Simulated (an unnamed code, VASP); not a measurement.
**Cs2NaAlH6: VASP beside the unnamed code**

One calculation is typed for both programs; each brings its own data sets. How far apart do they land? The cell is taken from a series of runs on this material, whose earlier steps may have relaxed, scaled, displaced or heated it; both programs get it as it stands.

Program: the unnamed code. Level of theory: plane waves, with VASP 6.6.1 beside it; G0W0 gap at LDA. Results are calculated unless marked as measured.

### 1. Set-up

The structure is cubic, space group Fm-3m (No. 225). The conventional cell has a = 8.626 Å, b = 8.626 Å, c = 8.626 Å, α = 90.00°, β = 90.00°, γ = 90.00°. Nearest to Cs lie 12 H at 3.07 Å. Nearest to Na lie 6 H at 2.51 Å. Al has 6 H at 1.80 Å nearest. H has 1 Al at 1.80 Å and 1 Na at 2.51 Å and 4 H at 2.55 Å and 4 Cs at 3.07 Å nearest. Farther neighbours are not listed.

### 2. The unnamed code: G0W0 gap, LDA

The unnamed code runs on its default PAW (the set named soft_2) files.

Quasiparticle shifts depend on high empty states and on the cores, so they are the hardest test of two PAW sets.

input.yaml

```yaml
crystal:
  lattice:
    - [0.0, 4.312959, 4.312959]
    - [4.312959, 0.0, 4.312959]
    - [4.312959, 4.312959, 0.0]
  atoms:
    - { symbol: Cs, position: [0.25, 0.25, 0.25] }
    - { symbol: Cs, position: [0.75, 0.75, 0.75] }
    - { symbol: Na, position: [0.5, 0.5, 0.5] }
    - { symbol: Al, position: [0.0, 0.0, 0.0] }
    - { symbol: H, position: [0.208755, 0.791245, 0.791245] }
    - { symbol: H, position: [0.208755, 0.791245, 0.208755] }
    - { symbol: H, position: [0.791245, 0.208755, 0.791245] }
    - { symbol: H, position: [0.791245, 0.791245, 0.208755] }
    - { symbol: H, position: [0.208755, 0.208755, 0.791245] }
    - { symbol: H, position: [0.791245, 0.208755, 0.208755] }
kpoints:
  mp_grid: { grid: [2, 2, 2] }
hamiltonian:
  xc: lda
scf:
  occupations: { method: fixed }
gw:
  n_empty_bands: 106
  ecut_chi: 114.29
  qp_bands: [v2, c2]
  qp_kpoints: [[0.5, 0.5, 0.0], [0.0, 0.0, 0.0]]
  screening: { model: contour_deformation }
```

On the command line:

```console
dft run input.yaml --threads 4 --pin off --max-ram 5529MiB --backend cpu --events-out ev --progress --plain --runs-dir out
```

Numbers of over 12 decimals in the logs are rounded to 6 here.

Log:

```text
Engine: dft, aarch64-unknown-linux-gnu
Pseudopotentials: kind: paw
Pseudopotential: Cs, paw, valence charge 9, recommended cutoff 420 eV (normal), Cs.paw
Pseudopotential: Na, paw, valence charge 9, recommended cutoff 420 eV (normal), Na.paw
Pseudopotential: Al, paw, valence charge 3, recommended cutoff 420 eV (normal), Al.paw
Pseudopotential: H, paw, valence charge 1, recommended cutoff 420 eV (normal), H.paw
Functional definition: SPW92
  exchange = slater_x
  correlation = pw_c
Crystal: 10 atoms, lattice volume = 160.456 Å³
Basis set: ecut = 420 eV, 3119 PW (Γ)
Bands: 28, of which v1, the nominal top of the filled ones, is band 18 counted from 1 (17 counted from 0)
Symmetry: 48 space group operations
Space group: Fm-3m (ITA 225), of the structure as read, at distance tolerance 5.4e-5 Å
k-points: 3 of 8
Non-local potential: Cs, projectors of the file, l = 0: 3, l = 1: 2, l = 2: 2, l = 3: 2
Non-local potential: Na, projectors of the file, l = 0: 3, l = 1: 2, l = 2: 1
Non-local potential: Al, projectors of the file, l = 0: 2, l = 1: 2, l = 2: 1
Non-local potential: H, projectors of the file, l = 0: 2, l = 1: 1
PAW form: soft (Blöchl's): semilocal exchange-correlation on the pseudo side does not see the compensation charge
PAW frozen core: Cs, regenerated for the run's functional, and the local potential with it (the file was generated under x = pbe(κ = 0.804, μ = 0.219515), c = pbe(β = 0.066725))
PAW frozen core: Na, regenerated for the run's functional, and the local potential with it (the file was generated under x = pbe(κ = 0.804, μ = 0.219515), c = pbe(β = 0.066725))
PAW frozen core: Al, regenerated for the run's functional, and the local potential with it (the file was generated under x = pbe(κ = 0.804, μ = 0.219515), c = pbe(β = 0.066725))
PAW one-centre angular grid: Cs, 194 points (default); XC on 64 Gauss nodes
PAW one-centre angular grid: Na, 110 points (default); XC on 64 Gauss nodes
PAW one-centre angular grid: Al, 110 points (default); XC on 64 Gauss nodes
PAW one-centre angular grid: H, 110 points (default); XC on 64 Gauss nodes
Initial density: superposition of atomic densities (neutral atoms: chi_scale 0, normalization atom), corrected by the library's trained network
Initial wavefunctions: pseudopotential atomic-orbital guess
Functional: x = slater, c = lda
SCF iter   1: F=—  HF=-13085.751420 eV  |F-HF|=—  |Δ(HF+E_count)|=         —  Δρ=8.56e-3  dr2=9.64e-2  ethr=1.77e-3  ⟨swp⟩=4.7  Hψ=332  notcnv=0  defer=17
preconditioner: auto → Resta (q_TF=auto, 2.127 Å⁻¹)  ε∞=2.9  [insulator: Δε(μ)=1.581 eV  Ē_g=10.430 eV  n_scr=26 (ndim 8)  ℏωp=14.4 eV  f_vac=0.000  ε∞_Penn≈2.9]
SCF iter   2: F=—  HF=-13085.715445 eV  |F-HF|=—  |Δ(HF+E_count)|=   3.60e-2  Δρ=3.46e-3  dr2=1.72e-2  ethr=2.68e-4  ⟨swp⟩=2.3  Hψ=150  notcnv=0  defer=22
SCF iter   3: F=—  HF=-13085.708993 eV  |F-HF|=—  |Δ(HF+E_count)|=   6.45e-3  Δρ=3.45e-4  dr2=1.92e-4  ethr=4.78e-5  ⟨swp⟩=2.0  Hψ=110  notcnv=0  defer=22
SCF iter   4: F=—  HF=-13085.709001 eV  |F-HF|=—  |Δ(HF+E_count)|=   8.30e-6  Δρ=1.32e-4  dr2=2.70e-5  ethr=5.33e-7  ⟨swp⟩=2.0  Hψ=112  notcnv=0  defer=22
SCF iter   5: F=—  HF=-13085.709003 eV  |F-HF|=—  |Δ(HF+E_count)|=   1.90e-6  Δρ=1.37e-5  dr2=4.01e-7  ethr=7.49e-8  ⟨swp⟩=1.0  Hψ=78  notcnv=0  defer=14
SCF iter   6: F=-13085.709003 eV  HF=-13085.709003 eV  |F-HF|=4.81e-9  |Δ(HF+E_count)|=   5.32e-8  Δρ=3.18e-6  dr2=1.02e-8  ethr=2.78e-10  ⟨swp⟩=12.3  Hψ=516  notcnv=0
SCF 1 converged in 6 iterations: F = -13085.709003 eV  dr2 = 1.02e-8
  greatest PAW one-centre occupation: 0.999 electrons in one spin orbital (limit 2), on the Na atom at site 2 (counted from 0), in its partial waves of l = 0
NSCF: frozen V_eff on 3 k-points
G₀W₀ screening: q 1/3
[... further progress lines ...]
NSCF: frozen V_eff on 1 k-points
NSCF: frozen V_eff on 1 k-points
SCF converged after 6 iterations
Free energy (F): -13085.709003 eV
Harris-Foulkes:  -13085.709003 eV  (|F-HF|=4.81e-9)
Internal energy: -13085.709003 eV  (E = F + TS)
E sigma→0 (E₀):  -13085.709003 eV
Fermi energy:    3.413874 eV
--- Per-component energies (eV) ---
  E_band       = -316.674077
  E_kinetic    = 509.901945
  E_local      = -1869.026993  (includes V_loc(G=0)·N_el)
  E_nonlocal   = 199.419992
  E_hartree    = 669.800102
  E_xc         = -477.172836
  E_vxc        = -402.829243  (∫ρ·V_xc dr)
  E_paw        = -10496.063386  (= ΣΔE_a)
  E_vpaw       = -93.732330  (= ΣTr[D̂ρ^β])
  E_aug_tail   = -0.006740  (compensation charges beyond the density's cutoff)
  E_ewald      = -1623.298806
  E_core_change = 0.737719  (= ΣΔE_core)
  E_smearing   = -0.000000  (= −TS)
  E_closure    = -0.000000  (closes the sum)
  Σ components = -13085.709003   (vs F -13085.709003, Δ=0.00e0)
--- Band table (eV) ---
  k-point 0: bands = [... 14 lower, 0.9765, 0.9765, 2.9438, 2.9438, 5.1372, 8.9408, 8.9408, 8.9408, ... 6 higher]
  k-point 1: bands = [... 14 lower, 1.4793, 1.4793, 2.9664, 2.9664, 6.5398, 7.0566, 8.7950, 8.7950, ... 6 higher]
  k-point 2: bands = [... 14 lower, 1.8223, 1.8223, 2.2880, 3.4139, 6.8235, 7.7493, 8.0417, 8.0417, ... 6 higher]
--- G₀W₀: contour deformation, 6 samples at zero and on the imaginary axis and 1 off it, 8 q-points, 106 empty bands' worth ---
  eigenvalues of the whole cell's RPA ε∞ on this k-mesh (on a slab, of 1 + 4πα/V) = 4.4303, 4.4303, 4.4303; static W/v taken at q = 0 is 0.225716
  bands read: the sum over 124 bands ends inside a degenerate multiplet in 1 slot, whose members it reads at an even weight; the widest, k=0: bands 124 to 126 (counted from 1) at 1/3 each
    ik  band        ε_KS         Σx   Σc(E_QP)       V_xc       Z   E_QP_lin       E_QP  E_QP is
     0    17      2.9438   -13.8081     2.4735   -10.4687  0.7586     2.0634     2.0779  root
     0    18      2.9438   -13.8081     2.4735   -10.4687  0.7586     2.0634     2.0779  root
     0    19      5.1372    -4.9802    -3.3585    -9.3556  0.8022     6.1699     6.1541  root
     0    20      8.9408    -4.9448    -3.8238    -9.8738  0.7846    10.0719    10.0459  root
     2    17      2.2880   -14.1601     2.4764   -10.8723  0.7569     1.4630     1.4766  root
     2    18      3.4139   -14.3704     2.5866   -10.8649  0.7579     2.4794     2.4951  root
     2    19      6.8235    -4.2767    -3.6168    -8.9409  0.8082     7.8893     7.8708  root
     2    20      7.7493    -4.3044    -3.6979    -9.1058  0.8043     8.8750     8.8528  root
```

Run time: 6 s. Hardware: 4 threads of Arm Neoverse N1, shared host; peak memory 0.48 GiB.

### 3. VASP: G0W0 gap, LDA

The same cell, functional (in two slightly different forms) and mesh now go to VASP, with its own data sets.

Lines of VASP's logs that name or quote its potential files are left out.

The run reads the wave functions of an earlier VASP run, which isn't shown here.

INCAR

```
SYSTEM = Cs2NaAlH6
PREC = Accurate
ENCUT = 400
ISMEAR = 0
SIGMA = 0.01
LREAL = .FALSE.
GGA = CA
NBANDS = 124
ALGO = EVGW0
NELMGW = 1
ENCUTGW = 114.29
NOMEGA = 64
PRECFOCK = Fast
NBANDSGW = 26
LWAVE = .FALSE.
LCHARG = .FALSE.
```

POSCAR

```
Cs2NaAlH6
1.0
    0.0000000000      4.3129590000      4.3129590000
    4.3129590000      0.0000000000      4.3129590000
    4.3129590000      4.3129590000      0.0000000000
Cs Na Al H
2 1 1 6
Direct
    0.2500000000      0.2500000000      0.2500000000
    0.7500000000      0.7500000000      0.7500000000
    0.5000000000      0.5000000000      0.5000000000
    0.0000000000      0.0000000000      0.0000000000
    0.2087550000      0.7912450000      0.7912450000
    0.2087550000      0.7912450000      0.2087550000
    0.7912450000      0.2087550000      0.7912450000
    0.7912450000      0.7912450000      0.2087550000
    0.2087550000      0.2087550000      0.7912450000
    0.7912450000      0.2087550000      0.2087550000
```

KPOINTS

```
Automatic mesh
0
Gamma
2 2 2
0 0 0
```

Potentials, in the order of the species: Cs_sv_GW, Na_sv_GW, Al_GW and H_GW (LDA family, release 64).

On the command line:

```console
export OMP_NUM_THREADS=3
mpirun -np 1 vasp_std
```

Log:

```text
[banner, memory and clock lines left out]
running    1 mpi-ranks, on    1 nodes
 distrk:  each k-point on    1 cores,    1 groups
 distr:  one band on    1 cores,    1 groups
 Offloading initialized ...    1 GPUs detected
 POSCAR found type information on POSCAR CsNaAlH
 POSCAR found :  4 types and      10 ions
|                                                                             |
|           W    W    AA    RRRRR   N    N  II  N    N   GGGG   !!!           |
|           W    W   A  A   R    R  NN   N  II  NN   N  G    G  !!!           |
|           W    W  A    A  R    R  N N  N  II  N N  N  G       !!!           |
|           W WW W  AAAAAA  RRRRR   N  N N  II  N  N N  G  GGG   !            |
|           WW  WW  A    A  R   R   N   NN  II  N   NN  G    G                |
|           W    W  A    A  R    R  N    N  II  N    N   GGGG   !!!           |
|                                                                             |
|     The default for ENCUTGWSOFT is different in this version of VASP.       |
|     please manually set ENCUTGWSOFT =114.29 in the INCAR file.              |
|                                                                             |

 LDA part: xc-table for (Slater(with rela. corr.)+CA(PZ))
 , standard interpolation
 found WAVECAR, reading the header
 POSCAR, INCAR and KPOINTS ok, starting setup
 FFT: planning ... GRIDC
 FFT: planning ... GRID_SOFT
 FFT: planning ... GRID
 reading WAVECAR
 the WAVECAR file was read successfully
 initial charge from wavefunction

 The Fermi energy was updated, please check that it is located mid-gap
 values below the HOMO (VB) or above the LUMO (CB) will cause erroneous energies
 E-fermi :   2.1400

 calculate exact exchange contribution
 the WAVEDER file was read successfully
energies w=
    0.000    0.000    0.741    0.000    1.481    0.000    2.218    0.000
    2.950    0.000    3.675    0.000    4.394    0.000    5.104    0.000
    5.806    0.000    6.499    0.000    7.182    0.000    7.855    0.000
[... 8 lines left out ...]
   32.726    0.000   34.132    0.000   35.664    0.000   37.343    0.000
   39.196    0.000   41.254    0.000   43.559    0.000   46.161    0.000
   49.126    0.000   52.540    0.000   56.518    0.000   61.213    0.000
   66.844    0.000   73.719    0.000   82.300    0.000   93.308    0.000
  107.926    0.000  128.253    0.000  158.390    0.000  207.594    0.000
 responsefunction array rank=     459
 LDA part: xc-table for (Slater(with rela. corr.)+CA(PZ))
 , standard interpolation

 allocating  64 responsefunctions rank=   459
 shmem allocating  64 responsefunctions rank=   459
 response function shared by NCSHMEM nodes    1
 Doing            64  frequencies on each core in blocks of            64
NQ=   1    0.0000    0.0000    0.0000,
|.........|.........|.........|.........|.........|.........|.........|.........
 performed         49000 updates of chi_q(r,r)
 total number of BLAS operations         84.06 Gflops
NQ=   2    0.5000    0.0000    0.0000,
|.........|.........|.........|.........|.........|.........|.........|.........
 performed        131000 updates of chi_q(r,r)
 total number of BLAS operations        207.79 Gflops
NQ=   3    0.5000    0.5000    0.0000,
|.........|.........|.........|.........|.........|.........|.........|.........
 performed        206000 updates of chi_q(r,r)
 total number of BLAS operations        327.12 Gflops
 resolving degeneracies of screened two electron integrals

 calculate QP shifts <psi_nk| G(iteration)W_0 |psi_nk>: iteration 1
 entering main loop
```

OUTCAR, selected parts (step 3):

```text
ion  position               nearest neighbor table
   1  0.250  0.250  0.250-
   2  0.750  0.750  0.750-
   3  0.500  0.500  0.500-
   4  0.000  0.000  0.000-   5 1.80   6 1.80   7 1.80   8 1.80   9 1.80  10 1.80
   5  0.209  0.791  0.791-   4 1.80
   6  0.209  0.791  0.209-   4 1.80
   7  0.791  0.209  0.791-   4 1.80
   8  0.791  0.791  0.209-   4 1.80
   9  0.209  0.209  0.791-   4 1.80
  10  0.791  0.209  0.209-   4 1.80

  LATTYP: Found a face centered cubic cell.
 ALAT       =     8.6259180000

 Subroutine GETGRP returns: Found 48 space group operations
 (whereof 48 operations were pure point group operations)

The static configuration has the point symmetry O_h .

 Found      3 irreducible k-points:

   k-points           NKPTS =      3   k-points in BZ     NKDIM =      8   number of bands    NBANDS=    124

   dimension x,y,z NGX =    40 NGY =   40 NGZ =   40
   dimension x,y,z NGXF=    80 NGYF=   80 NGZF=   80

   ENCUT  =  400.0 eV  29.40 Ry    5.42 a.u.   9.95  9.95  9.95*2*pi/ulx,y,z

   NELECT =      36.0000    total number of electrons

  energy-cutoff  :      400.00
  volume of cell :      160.46
      direct lattice vectors                 reciprocal lattice vectors
     0.000000000  4.312959000  4.312959000    -0.115929690  0.115929690  0.115929690
     4.312959000  0.000000000  4.312959000     0.115929690 -0.115929690  0.115929690
     4.312959000  4.312959000  0.000000000     0.115929690  0.115929690 -0.115929690

 k-points in reciprocal lattice and weights: Automatic mesh
   0.00000000  0.00000000  0.00000000       0.125
   0.50000000  0.00000000  0.00000000       0.500
   0.50000000  0.50000000  0.00000000       0.375

 E-fermi :   2.1400

 QP shifts <psi_nk| G(iteration)W_0 |psi_nk>: iteration 1
 for sc-GW calculations column KS-energies equals QP-energies in previous step
 and V_xc(KS)=  KS-energies - (<T + V_ion + V_H > + <T+V_H+V_ion>^1  + <V_x>^1)
 k-point   1 :       0.0000    0.0000    0.0000
  band No.  KS-energies  QP-energies   sigma(KS)   V_xc(KS)     V^pw_x(r,r')   Z            occupation Imag(sigma)
    ...
     15      -1.1667      -2.1329     -11.5514     -10.2397     -14.3669       0.7366       2.0000       0.2825
     16      -1.1667      -2.1329     -11.5514     -10.2397     -14.3669       0.7366       2.0000       0.2825
     17       0.8102      -0.0702     -11.4918     -10.3276     -13.6441       0.7561       2.0000       0.1928
     18       0.8102      -0.0702     -11.4918     -10.3276     -13.6441       0.7561       2.0000       0.1928
     19       2.9973       4.0812      -6.8820      -8.2454      -3.8530       0.7950       0.0000      -0.1643
     20       6.7853       7.9734      -7.2112      -8.7257      -3.7963       0.7845       0.0000      -0.2234
     21       6.7853       7.9734      -7.2112      -8.7257      -3.7963       0.7845       0.0000      -0.2234
     22       6.7853       7.9734      -7.2112      -8.7257      -3.7963       0.7845       0.0000      -0.2234
    ...

 k-point   2 :       0.5000    0.0000    0.0000
  band No.  KS-energies  QP-energies   sigma(KS)   V_xc(KS)     V^pw_x(r,r')   Z            occupation Imag(sigma)
    ...
     15      -0.6620      -1.5889     -11.9198     -10.6691     -14.6101       0.7411       2.0000       0.2516
     16      -0.6620      -1.5889     -11.9198     -10.6691     -14.6101       0.7411       2.0000       0.2516
     17       0.8321      -0.0702     -11.7562     -10.5678     -13.9650       0.7592       2.0000       0.1939
     18       0.8321      -0.0702     -11.7562     -10.5678     -13.9650       0.7592       2.0000       0.1939
     19       4.3922       5.5041      -6.9998      -8.4009      -3.8472       0.7936       0.0000      -0.1842
     20       4.9145       6.0321      -7.0372      -8.4444      -3.7767       0.7942       0.0000      -0.1851
     21       6.6414       7.9006      -7.1487      -8.7371      -3.7505       0.7928       0.0000      -0.2048
     22       6.6414       7.9006      -7.1487      -8.7371      -3.7505       0.7928       0.0000      -0.2048
    ...

 k-point   3 :       0.5000    0.5000    0.0000
  band No.  KS-energies  QP-energies   sigma(KS)   V_xc(KS)     V^pw_x(r,r')   Z            occupation Imag(sigma)
    ...
     15      -0.3170      -1.2240     -12.3126     -11.0982     -14.9455       0.7469       2.0000       0.2345
     16      -0.3170      -1.2240     -12.3126     -11.0982     -14.9455       0.7469       2.0000       0.2345
     17       0.1535      -0.6812     -11.3396     -10.2415     -13.5143       0.7602       2.0000       0.2032
     18       1.2827       0.3429     -12.0356     -10.7948     -14.2768       0.7574       2.0000       0.1903
     19       4.6797       5.7931      -6.6883      -8.0785      -3.4141       0.8009       0.0000      -0.1789
     20       5.5946       6.7712      -6.7720      -8.2481      -3.4480       0.7971       0.0000      -0.1908
     21       5.8868       7.0388      -7.0942      -8.5487      -3.8065       0.7920       0.0000      -0.1991
     22       5.8868       7.0388      -7.0942      -8.5487      -3.8065       0.7920       0.0000      -0.1991
    ...
```

### 4. Differences

Known differences besides the potentials themselves: the two LDA forms differ slightly; fixed occupations in the unnamed code, narrow Gaussian smearing in VASP; the cutoff is 420 eV in the unnamed code and 400 eV in VASP; VASP's log shows a relativistic correction to its local exchange, the unnamed code's none; the unnamed code integrates over frequency by contour deformation, VASP on a grid of NOMEGA points; the unnamed code's G0W0 levels solve the quasiparticle equation, VASP's are linearised. Total energies have different zeros and are not compared.

The two programs side by side:

```csv
quantity,unnamed code,VASP,difference
G0W0 gap on the mesh (eV),3.66,3.74,-0.08
Kohn-Sham gap under it (eV),1.72,1.71,+0.01
```

### 5. What came out

```yaml
difference_in_g0w0_gap_on_the_mesh_g0w0_gap_lda: -0.079 eV
```

**Reading.** The difference in G0W0 gap on the mesh is -0.079 eV (G0W0 gap, LDA). How closely two codes agree says nothing of how well the functional describes the real material.

### Rerun on a finer frequency grid

The frequency grid of VASP's run of step 3 drew no warning, which doesn't mean that it is fine enough. The input set NOMEGA = 64 and nothing else about the grid, which reaches 208 eV with a spacing of 0.64 eV near 10 eV. Unless CSHIFT is set, fewer frequencies also mean a wider broadening of the response, and a wide broadening shifts the quasiparticle levels.

The cure is more frequencies, with the end of the grid's dense part (OMEGAMAX) set by hand. CSHIFT is fixed as well, or the broadening would change with every grid. After a fresh ground state and empty bands, the GW step runs with these changes:

```diff
-NOMEGA = 64
+NOMEGA = 384
+MAXMEM = 1400
+OMEGAMAX = 30
+CSHIFT = 0.2
```

MAXMEM only caps each rank's memory. Started by `mpirun -np 4 vasp_std`, it gives these band edges in OUTCAR:

```text
 k-point   3 :       0.5000    0.5000    0.0000
  band No.  KS-energies  QP-energies   sigma(KS)   V_xc(KS)     V^pw_x(r,r')   Z            occupation Imag(sigma)
    ...
     18       1.2827       0.3691     -12.0075     -10.7948     -14.2768       0.7534       2.0000       0.0438
    ...
 k-point   1 :       0.0000    0.0000    0.0000
  band No.  KS-energies  QP-energies   sigma(KS)   V_xc(KS)     V^pw_x(r,r')   Z            occupation Imag(sigma)
    ...
     19       2.9973       4.0369      -6.9402      -8.2454      -3.8530       0.7965       0.0000      -0.0400
```

The series that tests it:

| run | NOMEGA | OMEGAMAX (eV) | CSHIFT (eV) | spacing near 10 eV (eV) | gap (eV) |
| --- | --- | --- | --- | --- | --- |
| first run | 64 | default | default | 0.64 | 3.738 |
| the same again | 64 | default | default | 0.64 | 3.738 |
| test | 192 | 30 | 0.4 | 0.30 | 3.681 |
| test | 192 | 30 | 0.2 | 0.30 | 3.679 |
| rerun | 384 | 30 | 0.2 | 0.15 | 3.668 |

Doubling the grid from 192 to 384 points moves the gap by 11 meV. Halving the broadening from 0.4 to 0.2 eV moves it by 1 meV. So the frequency integration is now good to about 0.02 eV. Differences are taken before rounding. The first run was on 1 × NVIDIA H100 80GB HBM3 (shared with other runs) with 1 MPI rank × 3 threads of AMD EPYC 7R13 (Zen 3), shared host. The new runs used another build of VASP 6.6.1, on 4 MPI ranks of AMD EPYC (Zen 3) in a virtual machine, shared host.

The quasiparticle gap on this mesh is 3.67 eV, not 3.74 eV: the first grid put it 0.07 eV (2 %) too high. The GW correction to the starting gap is +1.95 eV in place of +2.02 eV. The smallest direct gap goes from 4.15 to 4.08 eV. Any other number that rests on VASP's first quasiparticle levels is still that of the coarse grid. Convergence in the bands, the response cutoff and the k mesh is a separate matter, which this test doesn't settle.

Beside the unnamed code, whose run is unchanged:

| quantity (eV) | unnamed code | VASP, first | VASP, rerun | difference, first | difference, rerun |
| --- | --- | --- | --- | --- | --- |
| G0W0 gap | 3.66 | 3.74 | 3.67 | -0.08 | -0.01 |

The two programs' G0W0 gaps were 0.08 eV apart, and now are 0.01 eV apart. Most of the first difference came from VASP's frequency grid.

[Lines on the potential files, build, host, timing and source positions are cut from VASP's logs without a mark.]

[Logs are printed without paths, hosts, clocks, repeated set-up lines and the standing remarks that a program may print on its own settings, such as how far it seeks lower states.]

[Hosts, paths, dates, database ids (printed as entryN), source tags and the programs' standing remarks are cut or masked in the printed files.]
